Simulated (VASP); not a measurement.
The system is Si3Ge.

```xyz
4
Lattice="3.2089 0.0000 0.0000 -1.6044 2.7790 0.0000 0.0000 0.0000 7.5763" Properties=species:S:1:pos:R:3 pbc="T T T"
Si    0.0000    0.0000    3.7881
Si    0.0000    0.0000    5.3398
Si    0.0000    0.0000    2.2365
Ge    0.0000    0.0000    0.0000
```

The cell was built by a generator and needn't be a form met in nature.

The cell isn't the ideal one: random cell by space group and Wyckoff sites (P6/mmm, No. 191).

| Item | Value |
| --- | --- |
| Program | VASP 6.6.1 |
| Task | relaxation of cell and atoms |
| Functional | PBE |
| Potentials or basis | VASP PAW PBE potentials, release 64 (Si, Ge_d) |
| Cutoff | 600 eV |
| k mesh | 6 × 6 × 2 |
| Occupations | gaussian, width 0.1 eV |
| Spin | no spin polarisation |

At the start: pressure 89.0 GPa; volume 16.89 Å³/atom.

Question: How do energy, volume and symmetry change on relaxing?

Answer: Over 37 steps the energy falls by 4639.8 meV/atom and the volume is 16.48 Å³/atom (-2.4 %); space group P6/mmm (No. 191, to 0.05 Å).

The path:
```tsv
step	energy change (eV)	largest force (eV/Å)	pressure (GPa)	volume (Å³)
1	0.0000	32.9930	89.03	67.56
2	8.9223	40.1501	29.29	154.55
3	9.6385	41.2621	29.81	155.33
4	132.9439	1.5589	-83.33	326.61
5	18.1575	1.3201	-41.37	217.32
6	1.9093	5.9013	-19.93	183.61
7	0.4958	9.9719	-12.15	175.55
8	0.2518	12.8221	-6.89	171.01
9	-4.8053	16.4291	6.63	137.59
10	-3.7430	28.3941	46.31	97.55
11	-5.0742	25.7464	43.96	95.49
12	-8.1876	19.6439	38.82	89.47
13	-11.8857	12.4131	34.21	78.15
14	-14.3273	7.5593	41.35	58.27
15	15.0946	28.6686	509.80	28.44
16	2.7780	39.9844	147.39	56.45
17	-2.9523	24.7286	191.48	41.05
18	-1.2352	17.5604	273.61	34.41
19	-9.0229	6.3118	171.11	37.84
20	-13.6194	0.3790	101.65	42.18
21	-16.3759	4.0694	42.58	51.77
22	-16.4570	4.2746	36.81	53.82
23	-16.3910	4.9655	28.57	58.09
24	-17.0936	3.3927	19.77	60.08
25	-17.9458	1.9629	7.92	64.38
26	-18.1933	0.0027	-6.16	73.51
27	-18.3325	0.3678	-2.08	70.63
28	-18.3354	0.4712	-1.50	70.02
29	-18.3348	0.5168	-1.19	69.77
30	-18.3563	0.5373	-1.29	69.63
31	-18.4123	0.6039	-1.39	69.20
32	-18.4737	0.6306	-1.37	68.27
33	-18.5023	0.5238	-1.05	67.63
34	-18.5487	0.1687	0.43	65.71
35	-18.5498	0.0833	0.87	65.30
36	-18.5585	0.0386	0.29	65.76
37	-18.5590	0.0273	0.15	65.91
```

Final structure:
```
Si Ge
1.0
     2.65479    0.00000    0.00000
    -1.32740    2.29912    0.00000
     0.00000    0.00000   10.79776
Si Ge
3 1
Direct
  0.00000 0.00000 0.50000
  0.00000 0.00000 0.74101
  0.00000 0.00000 0.25899
  0.00000 0.00000 0.00000
```

Caveat: the k mesh is coarse (spacing up to 0.41 Å⁻¹), so the values aren't converged.

Cost: the PBE cell relaxation behind this (4 atoms in its input) needed 11 min of wall time on one MPI rank of Intel Xeon Platinum 8559C (Emerald Rapids). The command was `mpirun -np 1 vasp_std > vasp.out`. The host was shared with other jobs.

Refining the calculation:

There is a warning in the output of the VASP run above:

```
Your highest band is occupied at some k-points! Unless you are
performing a calculation for an insulator or semiconductor, without
unoccupied bands, you have included TOO FEW BANDS!! Please increase
the parameter NBANDS in file INCAR to ensure that the highest band
is unoccupied at all k-points. It is always recommended to include
a few unoccupied bands to accelerate the convergence of
molecular-dynamics runs (even for insulators or semiconductors),
since the presence of unoccupied bands improves wavefunction
prediction and helps to suppress 'band-crossings'.
```

With 17 bands the highest one wasn't always empty. A run without an empty band can't tell whether further states should be occupied, and if they should, its results are off.

The run was repeated with this line in the INCAR, and nothing else changed:

```
NBANDS = 24
```

The warning no longer appears.

|  | first run | second run |
| --- | --- | --- |
| energy per atom, σ → 0 (eV) | -4.8317 | -4.8371 |
| relaxed length of the first cell vector (Å) | 2.655 | 2.662 |
| relaxed length of the third cell vector (Å) | 10.798 | 10.712 |

With the change the energy per atom falls by 0.0054 eV. As far as this setting goes, the second run's values are the better ones. But the second run ends far from its input cell, whose plane waves it kept, so it should be relaxed again from there. The other settings and the input cell are as before, and weren't tested.

Both runs used VASP 6.6.1, the later one in a build with local bug fixes that don't change this comparison. The second took 14 min on one core of an Intel Xeon Platinum 8259CL, on a shared host.
